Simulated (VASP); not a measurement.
# Al9N in VASP: further runs

Runs on Al9N. Level: PBE. Tasks: relaxation of the atoms.

Everything below comes from runs of VASP 6.6.1. Logs are shortened: lines on timing, memory, paths and dates and some standing lists are left out, and cuts for length are marked.

**1. The cell of the first run**

The cell holds a slab with vacuum, 10 atoms: a = 2.854 Å, b = 2.854 Å, c = 34.261 Å, α = 90.00°, β = 90.00°, γ = 120.00°.

**2. Relaxation of the atoms, PBE**

Contents of INCAR:

```
SYSTEM = Al9N
PREC     = Accurate       ! precision mode
ENCUT    = 520            ! plane-wave cutoff, eV
EDIFF    = 1E-6           ! SCF threshold, eV
ISMEAR   = 0              ! smearing method
SIGMA    = 0.1            ! smearing width, eV
LREAL    = .FALSE.        ! projectors in reciprocal space
LASPH    = .TRUE.         ! aspherical terms in the spheres
NELM     = 60             ! most SCF steps
ALGO     = Normal         ! electronic algorithm
ISIF     = 2              ! what is computed and relaxed
LWAVE    = .FALSE.        ! write WAVECAR
LCHARG   = .FALSE.        ! write CHGCAR
LDIPOL   = .TRUE.       
IDIPOL   = 3            
DIPOL    = 0.5 0.5 0.421
GGA      = PE             ! functional
IBRION   = 2              ! ionic algorithm
NSW      = 36             ! ionic steps
EDIFFG   = -0.025         ! ionic threshold
```

Contents of KPOINTS:

```
regular mesh
0
G
  9 9 1
  0 0 0
```

Contents of POSCAR:

```
Al9N
1.0
    2.8535431553      0.0000000000      0.0000000000
   -1.4267715776      2.4712408633      0.0000000000
    0.0000000000      0.0000000000     34.2605581613
Al N
9 1
Selective dynamics
Direct
    0.3333333333      0.6666666667      0.1167523302  F F F
    0.0000000000      0.0000000000      0.1852090271  F F F
    0.6666666667      0.3333333333      0.2536657239  F F F
    0.0000000000      0.0000000000      0.3221224208  F F F
    0.3333333333      0.6666666667      0.3899858396  F F F
    0.0000000000      0.0000000000      0.4578168550  F F F
    0.6666666667      0.3333333333      0.5268325041  F F F
    0.0000000000      0.0000000000      0.5950901740  F F F
    0.3333333333      0.6666666667      0.6643370506  F F F
    0.3333333333      1.1666666667      0.6959827782  F F T
```

Potentials or basis: VASP PAW PBE potentials, release 64 (Al, N).

The run is started by

```
$ cat potpaw_PBE.64/Al/POTCAR potpaw_PBE.64/N/POTCAR > POTCAR
$ mpirun -np 1 vasp_std > vasp.out
```

OUTCAR:

```text
SYSTEM = Al9N
   PREC = Accurate
   ENCUT = 520
   EDIFF = 1E-6
   ISMEAR = 0
   LREAL = .FALSE.
   LASPH = .TRUE.
   NELM = 60
   ISIF = 2
   GGA = PE
   IBRION = 2
   NSW = 36
   EDIFFG = -0.025

 ion  position               nearest neighbor table
   1  0.333  0.667  0.117-   2 2.87   2 2.87   2 2.87
   2  0.000  0.000  0.185-   3 2.87   3 2.87   3 2.87   1 2.87   1 2.87   1 2.87
   3  0.667  0.333  0.254-   2 2.87   2 2.87   2 2.87   4 2.87   4 2.87   4 2.87
   4  0.000  0.000  0.322-   5 2.85   5 2.85   5 2.85   3 2.87   3 2.87   3 2.87
   5  0.333  0.667  0.390-   6 2.85   6 2.85   6 2.85   4 2.85   4 2.85   4 2.85
   6  0.000  0.000  0.458-   5 2.85   5 2.85   5 2.85   7 2.88   7 2.88   7 2.88
   7  0.667  0.333  0.527-   8 2.86   8 2.86   8 2.86   6 2.88   6 2.88   6 2.88
   8  0.000  0.000  0.595-   7 2.86   7 2.86   7 2.86   9 2.89   9 2.89   9 2.89
   9  0.333  0.667  0.664-  10 1.79  10 1.79   8 2.89   8 2.89   8 2.89
  10  0.333  0.167  0.696-   9 1.79   9 1.79

  LATTYP: Found a hexagonal cell.
 ALAT       =     2.8535431553
 C/A-ratio  =    12.0063220693

  Lattice vectors:

 A1 = (   2.8535431553,   0.0000000000,   0.0000000000)
 A2 = (  -1.4267715776,   2.4712408633,   0.0000000000)
 A3 = (   0.0000000000,   0.0000000000,  34.2605581613)

Analysis of symmetry for initial positions (statically):
=====================================================================
 Subroutine PRICEL returns:
 Original cell was already a primitive cell.

 Routine SETGRP: Setting up the symmetry group for a
 hexagonal supercell.

 Subroutine GETGRP returns: Found  2 space group operations
 (whereof  2 operations were pure point group operations)
 out of a pool of 24 trial point group operations.

The static configuration has the point symmetry C_1h.

Analysis of symmetry for dynamics (positions and initial velocities):
=====================================================================
 Subroutine PRICEL returns:
 Original cell was already a primitive cell.

 Routine SETGRP: Setting up the symmetry group for a
 hexagonal supercell.

 Subroutine GETGRP returns: Found  2 space group operations
 (whereof  2 operations were pure point group operations)
 out of a pool of 24 trial point group operations.

The dynamic configuration has the point symmetry C_1h.

Analysis of constrained symmetry for selective dynamics:
=====================================================================
 Subroutine PRICEL returns:
 Original cell was already a primitive cell.

 Routine SETGRP: Setting up the symmetry group for a
 hexagonal supercell.

 Subroutine GETGRP returns: Found  2 space group operations
 (whereof  2 operations were pure point group operations)
 out of a pool of 24 trial point group operations.

The constrained configuration has the point symmetry C_1h.

 Subroutine INISYM returns: Found  2 space group operations
 (whereof  2 operations are pure point group operations),
 and found     1 'primitive' translations

----------------------------------------------------------------------------------------

                                     Primitive cell

  volume of cell :     241.5983

  direct lattice vectors                    reciprocal lattice vectors
     2.853543155  0.000000000  0.000000000     0.350441520  0.202327506  0.000000000
    -1.426771578  2.471240863  0.000000000     0.000000000  0.404655012  0.000000000
     0.000000000  0.000000000 34.260558161     0.000000000  0.000000000  0.029188083

  length of vectors
     2.853543155  2.853543155 34.260558161     0.404655012  0.404655012  0.029188083

  position of ions in fractional coordinates (direct lattice)
     0.333333333  0.666666667  0.116752330
     0.000000000  0.000000000  0.185209027
     0.666666667  0.333333333  0.253665724
     0.000000000  0.000000000  0.322122421
     0.333333333  0.666666667  0.389985840
     0.000000000  0.000000000  0.457816855
     0.666666667  0.333333333  0.526832504
     0.000000000  0.000000000  0.595090174
     0.333333333  0.666666667  0.664337051
     0.333333333  0.166666667  0.695982778

  ion indices of the primitive-cell ions
   primitive index   ion index
                 1           1
                 2           2
                 3           3
                 4           4
                 5           5
                 6           6
                 7           7
                 8           8
                 9           9
                10          10

----------------------------------------------------------------------------------------

 KPOINTS: regular mesh

Automatic generation of k-mesh.
 Grid dimensions read from file:
 generate k-points for:    9    9    1

 Generating k-lattice:

  Cartesian coordinates                     Fractional coordinates (reciprocal lattice)
     0.038937947  0.022480834  0.000000000     0.111111111 -0.000000000  0.000000000
     0.000000000  0.044961668  0.000000000     0.000000000  0.111111111  0.000000000
     0.000000000  0.000000000  0.029188083     0.000000000  0.000000000  1.000000000

  Length of vectors
     0.044961668  0.044961668  0.029188083

  Shift w.r.t. Gamma in fractional coordinates (k-lattice)
     0.000000000  0.000000000  0.000000000

 Subroutine IBZKPT returns following result:
 ===========================================

 Found     25 irreducible k-points:

 Following reciprocal coordinates:
            Coordinates               Weight
  0.000000  0.000000  0.000000      1.000000
  0.111111  0.000000  0.000000      2.000000
  0.000000  0.111111  0.000000      4.000000
  0.222222  0.000000  0.000000      2.000000
  0.000000  0.222222  0.000000      4.000000
  0.333333  0.000000  0.000000      2.000000
[... 16 lines left out ...]
 -0.222222 -0.444444  0.000000      4.000000
  0.444444  0.333333  0.000000      4.000000
   k-points           NKPTS =     25   k-points in BZ     NKDIM =     25   number of bands    NBANDS=     22
   number of dos      NEDOS =    301   number of ions     NIONS =     10
   total plane-waves  NPLWV = 147456
   dimension x,y,z NGX =    24 NGY =   24 NGZ =  256
   dimension x,y,z NGXF=    48 NGYF=   48 NGZF=  512
   ions per type =               9   1
   NGX,Y,Z   is equivalent  to a cutoff of  13.98, 13.98, 12.42 a.u.
   NGXF,Y,Z  is equivalent  to a cutoff of  27.96, 27.96, 24.84 a.u.
 SYSTEM =  Al9N
   PREC   = accura    normal or accurate (medium, high low for compatibility)
   ISTART =      0    job   : 0-new  1-cont  2-samecut
   ICHARG =      2    charge: 1-file 2-atom 10-const
   ISPIN  =      1    spin polarized calculation?
   LNONCOLLINEAR =      F non collinear calculations
   LSORBIT =      F    spin-orbit coupling
   LASPH  =      T    aspherical Exc in radial PAW
   ENCUT  =  520.0 eV  38.22 Ry    6.18 a.u.   5.31  5.31 63.70*2*pi/ulx,y,z
   NELM   =     60;   NELMIN=  2; NELMDL= -5     # of ELM steps
   EDIFF  = 0.1E-05   stopping-criterion for ELM
   LREAL  =      F    real-space projection
   EDIFFG = -.3E-01   stopping-criterion for IOM
   NSW    =     36    number of steps for IOM
   IBRION =      2    ionic relax: 0-MD 1-quasi-New 2-CG
   NFREE  =      1    steps in history (QN), initial steepest desc. (CG)
   ISIF   =      2    stress and relaxation
   ISYM   =      2    0-nonsym 1-usesym 2-fastsym
   POTIM  = 0.5000    time-step for ionic-motion
   TEBEG  =    0.0;   TEEND  =   0.0 temperature during run
   PSTRESS=    0.0 pullay stress
   NELECT =      32.0000    total number of electrons
   NUPDOWN=      -1.0000    fix difference up-down
   EMIN   =  10.00;   EMAX   =-10.00  energy-range for DOS
   EFERMI =   0.00;   METHOD = LEGACY
   ISMEAR =     0;   SIGMA  =   0.10  broadening in eV -4-tet -1-fermi 0-gaus
   EFERMI_NEDOS =   21; number of points for ismear=-14 and -15
   IALGO  =     38    algorithm
   IMIX   =      4    mixing-type and parameters
     AMIX     =   0.40;   BMIX     =  1.00
     AMIX_MAG =   1.60;   BMIX_MAG =  1.00
  volume/ion in A,a.u.               =      24.16       163.04
  Fermi-wavevector in a.u.,A,eV,Ry     =   0.834501  1.576978  9.474986  0.696392
  Thomas-Fermi vector in A             =   1.947903
   LORBIT       =      0    0 simple, 1 ext, 2 COOP (PROOUT), +10 PAW based schemes
   GGA     = PE    functional components
   LHFCALC =     F    Hartree Fock is set to
   AEXX    =    0.0000 exact exchange contribution
   IVDW    =     0    specifies the selected vdW correction
   LEPSILON=     F    determine dielectric tensor
   LRPA    =     F    only Hartree local field effects (RPA)
 conjugate gradient relaxation of ions
 non-spin polarized calculation
 Gauss-broadening in eV      SIGMA  =   0.10
  energy-cutoff  :      520.00
  volume of cell :      241.60
 maximum number of plane-waves:      6547
 NGX is ok and might be reduce to    24
   NGX = 11   NGY = 11   NGZ =127

 dipolmoment           0.000000      0.000000     -0.061562 electrons x Angstroem

--------------------------------------- Ionic step        1  -------------------------------------------

 number of electron      31.9999999 magnetization

 Free energy of the ion-electron system (eV)
  ---------------------------------------------------
  ext. energy  EPLUGINS =         0.00000000
  ---------------------------------------------------
  free energy    TOTEN  =       -39.93061025 eV

  energy without entropy =      -39.90086506  energy(sigma->0) =      -39.91573765

------------------------ aborting loop because EDIFF is reached ----------------------------------------

  FORCE on cell =-STRESS in cart. coord.  units (eV):
  Direction    XX          YY          ZZ          XY          YZ          ZX
  --------------------------------------------------------------------------------------
  -------------------------------------------------------------------------------------
  Total        0.8205440      3.7209128     -0.8564111     -2.5117930      0.0480766      0.0832711
  in kB        5.4414986     24.6755091     -5.6793539    -16.6571417      0.3188233      0.5522182
  external PRESSURE =       8.1458846 kB  Pullay stress =       0.0000000 kB
[... 117 lines left out ...]
  energy  without entropy=      -39.9986188598  energy(sigma->0) =      -40.01286799

--------------------------------------- Ionic step        4  -------------------------------------------

 number of electron      31.9999999 magnetization

 dipolmoment           0.000000      0.000000      0.151744 electrons x Angstroem

 Free energy of the ion-electron system (eV)
  ---------------------------------------------------
  ext. energy  EPLUGINS =         0.00000000
  ---------------------------------------------------
  free energy    TOTEN  =       -40.02970688 eV

  energy without entropy =      -40.00174091  energy(sigma->0) =      -40.01572389

 E-fermi :   2.7353     XC(G=0):  -7.0352

 val. band max:        2.7291355160   @ k =   0.3333   0.3333   0.0000
 cond. band min:       2.7442159011   @ k =   0.2222   0.2222   0.0000
 fundamental gap:      0.0150803851
 Fermi energy:         2.7352526949

 k-point     1 :       0.0000    0.0000    0.0000
  band No.  band energies     occupation
      1     -12.1910      2.00000
      2      -8.3640      2.00000
      3      -8.0653      2.00000
      4      -7.6606      2.00000
      5      -7.0476      2.00000
      6      -6.2755      2.00000
[... 574 lines left out ...]
      6      -1.4538      2.00000
[... 14 lines left out ...]
     21       3.3360      0.00000
     22       3.5043      0.00000

 [... further k-points ...]

------------------------ aborting loop because EDIFF is reached ----------------------------------------

 vacuum level on the upper side and lower side of the slab       (xc-potential included)         1.896        -1.930

  FORCE on cell =-STRESS in cart. coord.  units (eV):
  Direction    XX          YY          ZZ          XY          YZ          ZX
  --------------------------------------------------------------------------------------
  -------------------------------------------------------------------------------------
  Total        2.2736213      7.0788522      0.9111728     -4.1614521     -0.0047563     -0.0082382
  in kB       15.0776878     46.9439328      6.0425101    -27.5969777     -0.0315420     -0.0546323
  external PRESSURE =      22.6880436 kB  Pullay stress =       0.0000000 kB

 VOLUME and BASIS-vectors are now :
 -----------------------------------------------------------------------------
  energy-cutoff  :      520.00
  volume of cell :      241.60
      direct lattice vectors                 reciprocal lattice vectors
     2.853543155  0.000000000  0.000000000     0.350441520  0.202327506  0.000000000
    -1.426771578  2.471240863  0.000000000     0.000000000  0.404655012  0.000000000
     0.000000000  0.000000000 34.260558161     0.000000000  0.000000000  0.029188083
[... 16 lines left out ...]
  FREE ENERGIE OF THE ION-ELECTRON SYSTEM (eV)
  ---------------------------------------------------
  free  energy   TOTEN  =       -40.0297068763 eV

  energy  without entropy=      -40.0017409087  energy(sigma->0) =      -40.01572389

 reached required accuracy - stopping structural energy minimisation

 vacuum level on the upper side and lower side of the slab        10.623         6.757
```

Run time: 8.7 min. Hardware: 1 thread of Intel Xeon 6975P-C (Granite Rapids), shared host; peak memory 0.45 GiB.

What came out:

| Item | Value |
| --- | --- |
| Free energy | -40.0297 eV |
| Energy gained by relaxing | 9.9 meV/atom |
| Ionic steps | 4 |

Step by step:
| step | energy change (eV) | largest force on free atoms (eV/Å) | pressure (GPa) |
| --- | --- | --- | --- |
| 1 | 0.0000 | 1.3196 | 0.81 |
| 2 | -0.0703 | 0.7960 | 1.53 |
| 3 | -0.0965 | 0.2396 | 1.99 |
| 4 | -0.0991 | 0.0041 | 2.27 |

Final structure:
```
CELL_PARAMETERS angstrom
2.85354 0.00000 0.00000
-1.42677 2.47124 0.00000
0.00000 0.00000 34.26056
ATOMIC_POSITIONS crystal
Al 0.33333 0.66667 0.11675
Al 0.00000 0.00000 0.18521
Al 0.66667 0.33333 0.25367
Al 0.00000 0.00000 0.32212
Al 0.33333 0.66667 0.38999
Al 0.00000 0.00000 0.45782
Al 0.66667 0.33333 0.52683
Al 0.00000 0.00000 0.59509
Al 0.33333 0.66667 0.66434
N 0.33333 0.16667 0.69205
```

Caveat: the highest band isn't always empty, so the run may have too few bands.

**3. Relaxation of the atoms, PBE**

Contents of INCAR:

```
SYSTEM = Al9N
PREC = Accurate
ENCUT = 520
EDIFF = 1E-6
ISMEAR = 0
SIGMA = 0.1
LREAL = .FALSE.
LASPH = .TRUE.
NELM = 80
ALGO = Fast
ISIF = 2
LWAVE = .FALSE.
LCHARG = .FALSE.
LDIPOL = .TRUE.
IDIPOL = 3
DIPOL = 0.5 0.5 0.422
GGA = PE
IBRION = 2
NSW = 36
EDIFFG = -0.025
```

KPOINTS is that of step 2.

POSCAR: that of step 2 with these lines changed.

```diff
@@ -18,2 +18,2 @@
     0.3333333333      0.6666666667      0.6643370506  F F F
-    0.3333333333      1.1666666667      0.6959827782  F F T
+    0.5000000000      1.0000000000      0.7088255345  F F T
```

Potentials or basis: VASP PAW PBE potentials, release 64 (Al, N).

The run is started by

```
$ cat potpaw_PBE.64/Al/POTCAR potpaw_PBE.64/N/POTCAR > POTCAR
$ mpirun -np 1 vasp_std > vasp.out
```

It took 19 min on 1 thread of Oxide Virtual Turin-like, shared host; peak memory 0.42 GiB.

Results (log left out):

```
Free energy               : -38.1673 eV
Energy gained by relaxing : 2.1 meV/atom
Ionic steps               : 3
```

Step by step:
| step | energy change (eV) | largest force on free atoms (eV/Å) | pressure (GPa) |
| --- | --- | --- | --- |
| 1 | 0.0000 | 0.8717 | -0.10 |
| 2 | -0.0206 | 0.1322 | -0.49 |
| 3 | -0.0211 | 0.0085 | -0.55 |

Final structure:
```
CELL_PARAMETERS angstrom
2.85354 0.00000 0.00000
-1.42677 2.47124 0.00000
0.00000 0.00000 34.26056
ATOMIC_POSITIONS crystal
Al 0.33333 0.66667 0.11675
Al 0.00000 0.00000 0.18521
Al 0.66667 0.33333 0.25367
Al 0.00000 0.00000 0.32212
Al 0.33333 0.66667 0.38999
Al 0.00000 0.00000 0.45782
Al 0.66667 0.33333 0.52683
Al 0.00000 0.00000 0.59509
Al 0.33333 0.66667 0.66434
N 0.50000 0.00000 0.71030
```

Levels at points of the mesh, in eV from the Fermi level:
```tsv
k point	band 11	band 12	band 13	band 14	band 15	band 16	band 17	band 18	band 19	band 20
(0.00, 0.00, 0.00)	-3.72	-2.44	-1.20	0.12	1.02	1.21	1.71	3.08	4.14	5.25
```

Caveat: the highest band isn't always empty, so the run may have too few bands.

Refining the calculation:

The output of one of the VASP runs behind these results (Al9N, PBE, 9×9×1 mesh) holds a warning:

```
Your highest band is occupied at some k-points! Unless you are
performing a calculation for an insulator or semiconductor, without
unoccupied bands, you have included TOO FEW BANDS!! Please increase
the parameter NBANDS in file INCAR to ensure that the highest band
is unoccupied at all k-points. It is always recommended to include
a few unoccupied bands to accelerate the convergence of
molecular-dynamics runs (even for insulators or semiconductors),
since the presence of unoccupied bands improves wavefunction
prediction and helps to suppress 'band-crossings'.
```

With 22 bands the highest one wasn't always empty. A run without an empty band can't tell whether further states should be occupied, and if they should, its results are off.

So the calculation was run again with this line in the INCAR, all else as before:

```
NBANDS = 31
```

The warning no longer appears.

|  | first run | second run |
| --- | --- | --- |
| energy per atom, σ → 0 (eV) | -3.8152 | -3.8152 |
| pressure (GPa) | -0.55 | -0.57 |

Here the values hardly move, which could only be known by checking.

Both runs used VASP 6.6.1, the later one in a build with local bug fixes. The second took 13 min on one core of an Intel Xeon Platinum 8375C, on a shared host.
